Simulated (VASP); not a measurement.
Crystal: InP.

```
In P
1.0
     0.00000    2.93435    2.93435
     2.93435    0.00000    2.93435
     2.93435    2.93435    0.00000
In P
1 1
Direct
  0.00000 0.00000 0.00000
  0.25000 0.25000 0.25000
```

The cell was built by a generator and needn't be a form met in nature.

Base run:

* Program: VASP 6.6.1
* Functional: PBE
* Potentials or basis: VASP PAW PBE potentials, release 64 (In_d, P)
* Cutoff: 520 eV
* k mesh: 12 × 12 × 12
* Occupations: gaussian, width 0.02 eV
* Spin: no spin polarisation

Its results: band gap on the k mesh 0.69 eV, direct; electronic dielectric tensor (diagonal) 11.86.

Task: The run is repeated on the same cell with these changes: functional from PBE to r2SCAN; k mesh from 12 × 12 × 12 to 10 × 10 × 10. What comes out?

Result: Band gap on the k mesh 1.15 eV, direct; electronic dielectric tensor (diagonal) 9.32.

Several settings changed at once, so the effect can't be laid on one alone.

Caveats: spin-orbit coupling is left out, which moves the levels of the heavy elements; the gap is small at this level, so the dielectric constant is sensitive to it (some runs).

A k mesh can miss the band edges.

Not every run made on this cell is shown here.

Of two timed runs behind this (inputs of 2 atoms), the shorter needed 4.1 min of wall time and the longer 21 min, on 2 to 4 MPI ranks of Intel Xeon 6975P-C (Granite Rapids) or Intel Xeon Platinum 8559C (Emerald Rapids). Launch command of the longer: `mpirun -np 4 vasp_std > vasp.out`. The hosts were shared with other jobs.

A closer look at the VASP input:

There is a warning in the output of one of the VASP runs behind these results (InP, r2SCAN, 10×10×10 mesh):

```
One or more components of EFIELD_PEAD are too large for comfort. In
all probability, you are too near to the onset of Zener tunneling.
Possible SOLUTIONS:
) Choose a smaller electric field.
) Use a less dense grid of k-points.
```

The finite field is too strong for this gap and k mesh. Near the onset of Zener tunnelling the polarised state is no longer stable, and the response needn't be linear. A weaker field also needs a tight EDIFF, as the signal shrinks with it.

The run was repeated with this line in the INCAR, all else as before:

```
EFIELD_PEAD = 0.002 0.002 0.002
```

The warning no longer appears.

|  | first run | second run |
| --- | --- | --- |
| electronic dielectric constant, mean of the diagonal | 9.32 | 9.23 |

With the change the dielectric constant falls by 0.09 (1.0 %). The weaker field's signal is nearer the noise of the electronic convergence, so the difference is a guide to the uncertainty rather than a correction.

Both runs used VASP 6.6.1, the later one in a build with local bug fixes that don't change this comparison. The second took 67 min on one core of an Intel Xeon 6975P-C, on a shared host.
